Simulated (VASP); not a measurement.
# Ce2ZnBr2 (P4/mbm) in VASP: single point with PBE+U

Aim: the single point of Ce2ZnBr2 with PBE+U.

Program: VASP 6.6.1. These are calculated values, not measurements. Logs are shortened: lines on timing, memory, paths and dates and some standing lists are left out, and cuts for length are marked.

## (1) The cell of the first run

It takes space group P4/mbm (No. 127, tetragonal). Conventional cell: a = 7.660 Å, b = 7.660 Å, c = 5.072 Å, α = 90.00°, β = 90.00°, γ = 90.00°. Within 3.8 Å of Zn (site symmetry 4/m) lie 4 Br at 2.92 Å and 8 Ce at 3.78 Å. Within 4.1 Å of Ce (site symmetry m2m) lie 6 Br at 3.13 to 3.59 Å and 4 Zn at 3.78 Å and 5 Ce at 3.92 to 3.97 Å. Within 3.8 Å of Br (site symmetry m2m) lie 2 Zn at 2.92 Å and 6 Ce at 3.13 to 3.59 Å and 1 Br at 3.25 Å.

## (2) Single point, PBE+U

File INCAR:

```
SYSTEM = Ce2ZnBr2
  PREC = Accurate
  ENCUT = 500
  EDIFF = 1E-6
  ISMEAR = -1
  SIGMA = 0.1
  LREAL = .False.
  LASPH = .True.
  NELM = 200
  ALGO = Normal
  ISIF = 2
  LWAVE = .False.
  LCHARG = .False.
  LMAXMIX = 6
  LDAU = .True.
  LDAUTYPE = 2
  LDAUL = -1 -1 1
  LDAUU = 0 0 5.61
  LDAUJ = 0 0 0
  LDAUPRINT = 1
  GGA = PE
  NBANDS = 61
  GGA_COMPAT = .False.
```

File KPOINTS:

```
regular mesh
0
Gamma
  3 3 5
  0 0 0
```

File POSCAR:

```
Ce2ZnBr2
1.0
    7.6602306664      0.0000000000      0.0000000000
    0.0000000000      7.6602306664      0.0000000000
    0.0000000000      0.0000000000      5.0722323736
Zn Ce Br
2 4 4
Direct
    0.0000000000      0.0000000000      0.0000000000
    0.5000000000      0.5000000000      0.0000000000
    0.1809971921      0.6809971921      0.5000000000
    0.3190028079      0.1809971921      0.5000000000
    0.8190028079      0.3190028079      0.5000000000
    0.6809971921      0.8190028079      0.5000000000
    0.3498449753      0.8498449753      0.0000000000
    0.1501550247      0.3498449753      0.0000000000
    0.6501550247      0.1501550247      0.0000000000
    0.8498449753      0.6501550247      0.0000000000
```

Potentials or basis: VASP PAW PBE potentials, release 64 (Zn, Ce, Br).

Run with:

```
$ cat potpaw_PBE.64/Zn/POTCAR potpaw_PBE.64/Ce/POTCAR potpaw_PBE.64/Br/POTCAR > POTCAR
$ mpirun -np 1 vasp_std > vasp.out
```

OUTCAR:

```text
SYSTEM = Ce2ZnBr2
   PREC = Accurate
   ENCUT = 500
   EDIFF = 1E-6
   ISMEAR = -1
   LREAL = .False.
   LASPH = .True.
   NELM = 200
   ISIF = 2
   GGA = PE

 ion  position               nearest neighbor table
   1  0.000  0.000  0.000-   7 2.92   8 2.92   9 2.92  10 2.92
   2  0.500  0.500  0.000-   7 2.92   8 2.92   9 2.92  10 2.92
   3  0.181  0.681  0.500-
   4  0.319  0.181  0.500-
   5  0.819  0.319  0.500-
   6  0.681  0.819  0.500-
   7  0.350  0.850  0.000-   1 2.92   2 2.92
   8  0.150  0.350  0.000-   1 2.92   2 2.92
   9  0.650  0.150  0.000-   1 2.92   2 2.92
  10  0.850  0.650  0.000-   1 2.92   2 2.92

  LATTYP: Found a simple tetragonal cell.
 ALAT       =     7.6602306664
 C/A-ratio  =     0.6621513887

  Lattice vectors:

 A1 = (   7.6602306664,   0.0000000000,   0.0000000000)
 A2 = (   0.0000000000,   7.6602306664,   0.0000000000)
 A3 = (   0.0000000000,   0.0000000000,   5.0722323736)

Analysis of symmetry for initial positions (statically):
=====================================================================
 Subroutine PRICEL returns:
 Original cell was already a primitive cell.

 Routine SETGRP: Setting up the symmetry group for a
 simple tetragonal supercell.

 Subroutine GETGRP returns: Found 16 space group operations
 (whereof  8 operations were pure point group operations)
 out of a pool of 16 trial point group operations.

The static configuration has the point symmetry C_4h.
 The point group associated with its full space group is D_4h.

Analysis of symmetry for dynamics (positions and initial velocities):
=====================================================================
 Subroutine PRICEL returns:
 Original cell was already a primitive cell.

 Routine SETGRP: Setting up the symmetry group for a
 simple tetragonal supercell.

 Subroutine GETGRP returns: Found 16 space group operations
 (whereof  8 operations were pure point group operations)
 out of a pool of 16 trial point group operations.

The dynamic configuration has the point symmetry C_4h.
 The point group associated with its full space group is D_4h.

 Subroutine INISYM returns: Found 16 space group operations
 (whereof  8 operations are pure point group operations),
 and found     1 'primitive' translations

----------------------------------------------------------------------------------------

                                     Primitive cell

  volume of cell :     297.6342

  direct lattice vectors                    reciprocal lattice vectors
     7.660230666  0.000000000  0.000000000     0.130544372  0.000000000  0.000000000
     0.000000000  7.660230666  0.000000000     0.000000000  0.130544372  0.000000000
     0.000000000  0.000000000  5.072232374     0.000000000  0.000000000  0.197151851

  length of vectors
     7.660230666  7.660230666  5.072232374     0.130544372  0.130544372  0.197151851

  position of ions in fractional coordinates (direct lattice)
     0.000000000  0.000000000  0.000000000
     0.500000000  0.500000000  0.000000000
     0.180997192  0.680997192  0.500000000
     0.319002808  0.180997192  0.500000000
     0.819002808  0.319002808  0.500000000
     0.680997192  0.819002808  0.500000000
     0.349844975  0.849844975  0.000000000
     0.150155025  0.349844975  0.000000000
     0.650155025  0.150155025  0.000000000
     0.849844975  0.650155025  0.000000000

  ion indices of the primitive-cell ions
   primitive index   ion index
                 1           1
                 2           2
                 3           3
                 4           4
                 5           5
                 6           6
                 7           7
                 8           8
                 9           9
                10          10

----------------------------------------------------------------------------------------

 KPOINTS: regular mesh

Automatic generation of k-mesh.
 Grid dimensions read from file:
 generate k-points for:    3    3    5

 Generating k-lattice:

  Cartesian coordinates                     Fractional coordinates (reciprocal lattice)
     0.043514791  0.000000000  0.000000000     0.333333333  0.000000000  0.000000000
     0.000000000  0.043514791  0.000000000     0.000000000  0.333333333  0.000000000
     0.000000000  0.000000000  0.039430370     0.000000000  0.000000000  0.200000000

  Length of vectors
     0.043514791  0.043514791  0.039430370

  Shift w.r.t. Gamma in fractional coordinates (k-lattice)
     0.000000000  0.000000000  0.000000000

 Subroutine IBZKPT returns following result:
 ===========================================

 Found      9 irreducible k-points:

 Following reciprocal coordinates:
            Coordinates               Weight
  0.000000  0.000000  0.000000      1.000000
  0.333333  0.000000  0.000000      4.000000
  0.333333  0.333333  0.000000      4.000000
  0.000000  0.000000  0.200000      2.000000
  0.333333  0.000000  0.200000      8.000000
  0.333333  0.333333  0.200000      8.000000
  0.000000  0.000000  0.400000      2.000000
  0.333333  0.000000  0.400000      8.000000
  0.333333  0.333333  0.400000      8.000000
   k-points           NKPTS =      9   k-points in BZ     NKDIM =      9   number of bands    NBANDS=     61
   number of dos      NEDOS =    301   number of ions     NIONS =     10
   total plane-waves  NPLWV = 125440
   dimension x,y,z NGX =    56 NGY =   56 NGZ =   40
   dimension x,y,z NGXF=   112 NGYF=  112 NGZF=   80
   ions per type =               2   4   4
   NGX,Y,Z   is equivalent  to a cutoff of  12.15, 12.15, 13.11 a.u.
   NGXF,Y,Z  is equivalent  to a cutoff of  24.31, 24.31, 26.22 a.u.
 SYSTEM =  Ce2ZnBr2
   PREC   = accura    normal or accurate (medium, high low for compatibility)
   ISTART =      0    job   : 0-new  1-cont  2-samecut
   ICHARG =      2    charge: 1-file 2-atom 10-const
   ISPIN  =      1    spin polarized calculation?
   LNONCOLLINEAR =      F non collinear calculations
   LSORBIT =      F    spin-orbit coupling
   LASPH  =      T    aspherical Exc in radial PAW
   ENCUT  =  500.0 eV  36.75 Ry    6.06 a.u.  13.97 13.97  9.25*2*pi/ulx,y,z
   NELM   =    200;   NELMIN=  2; NELMDL= -5     # of ELM steps
   EDIFF  = 0.1E-05   stopping-criterion for ELM
   LREAL  =      F    real-space projection
   EDIFFG = 0.1E-04   stopping-criterion for IOM
   NSW    =      0    number of steps for IOM
   IBRION =     -1    ionic relax: 0-MD 1-quasi-New 2-CG
   NFREE  =      0    steps in history (QN), initial steepest desc. (CG)
   ISIF   =      2    stress and relaxation
   ISYM   =      2    0-nonsym 1-usesym 2-fastsym
   POTIM  = 0.5000    time-step for ionic-motion
   TEBEG  =    0.0;   TEEND  =   0.0 temperature during run
   PSTRESS=    0.0 pullay stress
   NELECT =     100.0000    total number of electrons
   NUPDOWN=      -1.0000    fix difference up-down
   EMIN   =  10.00;   EMAX   =-10.00  energy-range for DOS
   EFERMI =   0.00;   METHOD = LEGACY
   ISMEAR =    -1;   SIGMA  =   0.10  broadening in eV -4-tet -1-fermi 0-gaus
   EFERMI_NEDOS =   21; number of points for ismear=-14 and -15
   IALGO  =     38    algorithm
   IMIX   =      4    mixing-type and parameters
     AMIX     =   0.40;   BMIX     =  1.00
     AMIX_MAG =   1.60;   BMIX_MAG =  1.00
  volume/ion in A,a.u.               =      29.76       200.85
  Fermi-wavevector in a.u.,A,eV,Ry     =   1.138100  2.150698 17.623251  1.295272
  Thomas-Fermi vector in A             =   2.274805
   LORBIT       =      0    0 simple, 1 ext, 2 COOP (PROOUT), +10 PAW based schemes
 LDA+U is selected, type is set to LDAUTYPE =  2
   angular momentum for each species LDAUL =    -1   -1    1
   U (eV)           for each species LDAUU =   0.0  0.0  5.6
   J (eV)           for each species LDAUJ =   0.0  0.0  0.0
   GGA     = PE    functional components
   LHFCALC =     F    Hartree Fock is set to
   AEXX    =    0.0000 exact exchange contribution
   IVDW    =     0    specifies the selected vdW correction
   LEPSILON=     F    determine dielectric tensor
   LRPA    =     F    only Hartree local field effects (RPA)
 non-spin polarized calculation
  energy-cutoff  :      500.00
  volume of cell :      297.63
 maximum number of plane-waves:      7573
 NGX is ok and might be reduce to    56
   NGX = 27   NGY = 27   NGZ = 19

 number of electron     100.0000000 magnetization

 number of electron      99.9999966 magnetization

 Free energy of the ion-electron system (eV)
  ---------------------------------------------------
  ext. energy  EPLUGINS =         0.00000000
  ---------------------------------------------------
  free energy    TOTEN  =       -20.75456322 eV

  energy without entropy =      -19.62347963  energy(sigma->0) =      -20.18902142

 E-fermi :   5.4376     XC(G=0):  -9.4742

 val. band max:        5.4228154644   @ k =   0.3333   0.0000   0.0000
 cond. band min:       5.4617712426   @ k =   0.3333   0.3333   0.2000
 fundamental gap:      0.0389557783
 Fermi energy:         5.4375775352

 k-point     1 :       0.0000    0.0000    0.0000
  band No.  band energies     occupation
      1     -29.8467      2.00000
      2     -29.8075      2.00000
      3     -29.8075      2.00000
      4     -29.7975      2.00000
      5     -13.1381      2.00000
      6     -12.8664      2.00000
[... 53 lines left out ...]
     60       5.7040      0.13021
     61       5.7110      0.12192

 k-point     2 :       0.3333    0.0000    0.0000
  band No.  band energies     occupation
      1     -29.8382      2.00000
      2     -29.8193      2.00000
      3     -29.8038      2.00000
      4     -29.7978      2.00000
      5     -13.0778      2.00000
      6     -12.9492      2.00000
[... 437 lines left out ...]
     60       5.6941      0.14281
     61       5.7158      0.11659

 k-point     9 :       0.3333    0.3333    0.4000
  band No.  band energies     occupation
      1     -29.8298      2.00000
      2     -29.8179      2.00000
      3     -29.8064      2.00000
      4     -29.8004      2.00000
      5     -13.1358      2.00000
      6     -13.0397      2.00000
[... 53 lines left out ...]
     60       5.7047      0.12939
     61       5.7173      0.11492

------------------------ aborting loop because EDIFF is reached ----------------------------------------

  FORCE on cell =-STRESS in cart. coord.  units (eV):
  Direction    XX          YY          ZZ          XY          YZ          ZX
  --------------------------------------------------------------------------------------
  -------------------------------------------------------------------------------------
  Total       -4.3516385     -4.3516385     -9.5711979      0.0000000      0.0000000      0.0000000
  in kB      -23.4250518    -23.4250518    -51.5221578      0.0000000      0.0000000      0.0000000
  external PRESSURE =     -32.7907538 kB  Pullay stress =       0.0000000 kB

 VOLUME and BASIS-vectors are now :
 -----------------------------------------------------------------------------
  energy-cutoff  :      500.00
  volume of cell :      297.63
      direct lattice vectors                 reciprocal lattice vectors
     7.660230666  0.000000000  0.000000000     0.130544372  0.000000000  0.000000000
     0.000000000  7.660230666  0.000000000     0.000000000  0.130544372  0.000000000
     0.000000000  0.000000000  5.072232374     0.000000000  0.000000000  0.197151851

 POSITION                                       TOTAL-FORCE (eV/Angst)
 -----------------------------------------------------------------------------------
      0.00000      0.00000      0.00000        -0.000000      0.000000      0.000000
      3.83012      3.83012      0.00000        -0.000000      0.000000      0.000000
      1.38648      5.21660      2.53612         0.073827      0.073827     -0.000000
      2.44364      1.38648      2.53612        -0.073827      0.073827     -0.000000
      6.27375      2.44364      2.53612        -0.073827     -0.073827      0.000000
      5.21660      6.27375      2.53612         0.073827     -0.073827      0.000000
      2.67989      6.51001      0.00000        -0.036184     -0.036184      0.000000
      1.15022      2.67989      0.00000         0.036184     -0.036184     -0.000000
      4.98034      1.15022      0.00000         0.036184      0.036184      0.000000
      6.51001      4.98034      0.00000        -0.036184      0.036184      0.000000
 -----------------------------------------------------------------------------------
    total drift:                               -0.000000      0.000000      0.000000

  FREE ENERGIE OF THE ION-ELECTRON SYSTEM (eV)
  ---------------------------------------------------
  free  energy   TOTEN  =       -20.7545632199 eV

  energy  without entropy=      -19.6234796282  energy(sigma->0) =      -20.18902142
```

Wall time 15 min (1 thread of Intel Xeon 6975P-C (Granite Rapids), shared host); peak memory 0.44 GiB.

Results:

| Item | Value |
| --- | --- |
| Free energy | -20.7546 eV |
| Pressure | -3.3 GPa |
| Largest force | 0.104 eV/Å |
| Band gap on the k mesh | zero (bands 50 and 51 overlap by 0.08 eV) |

Forces on the atoms (eV/Å):
```
Zn   0.000  0.000  0.000
Zn   0.000  0.000  0.000
Ce   0.074  0.074  0.000
Ce  -0.074  0.074  0.000
Ce  -0.074 -0.074  0.000
Ce   0.074 -0.074  0.000
Br  -0.036 -0.036  0.000
Br   0.036 -0.036  0.000
Br   0.036  0.036  0.000
Br  -0.036  0.036  0.000
```

Stress tensor (GPa, compression positive):
```
-2.34  0.00  0.00
 0.00 -2.34  0.00
 0.00  0.00 -5.15
```

Levels at points of the mesh, in eV from the Fermi level:
| k point | band 46 | band 47 | band 48 | band 49 | band 50 | band 51 | band 52 | band 53 |
| --- | --- | --- | --- | --- | --- | --- | --- | --- |
| (0.00, 0.00, 0.00) | -0.67 | -0.32 | -0.32 | 0.03 | 0.07 | 0.13 | 0.13 | 0.15 |

Caveat: the cell stands under tension; spin-orbit coupling is left out, which moves the levels of the heavy elements; the run has no spin polarisation; U without spin polarisation on a metal has little footing.

The «fundamental gap» in VASP's log is the distance between the sampled levels on either side of the Fermi energy, which even a metal has on a finite mesh.

Checking the settings:

There is a warning in the output of the VASP run above:

```
Your highest band is occupied at some k-points! Unless you are
performing a calculation for an insulator or semiconductor, without
unoccupied bands, you have included TOO FEW BANDS!! Please increase
the parameter NBANDS in file INCAR to ensure that the highest band
is unoccupied at all k-points. It is always recommended to include
a few unoccupied bands to accelerate the convergence of
molecular-dynamics runs (even for insulators or semiconductors),
since the presence of unoccupied bands improves wavefunction
prediction and helps to suppress 'band-crossings'.
```

With 61 bands the highest one wasn't always empty. A run without an empty band can't tell whether further states should be occupied, and if they should, its results are off.

So the calculation was run again with this line in the INCAR, and nothing else changed:

```
NBANDS = 86
```

The warning no longer appears.

|  | first run | second run |
| --- | --- | --- |
| energy per atom, σ → 0 (eV) | -2.0189 | -2.0160 |
| pressure (GPa) | -3.28 | -3.09 |
| largest force on an atom (eV/Å) | 0.104 | 0.103 |

With the change the energy per atom rises by 0.0029 eV. As far as this setting goes, the second run's values are the better ones. The other settings and the input cell are as before, and weren't tested.

Both runs used VASP 6.6.1, the later one in a build with local bug fixes that don't change this comparison. The second took 6.2 min on one core of an Intel Xeon 6975P-C, on a shared host.
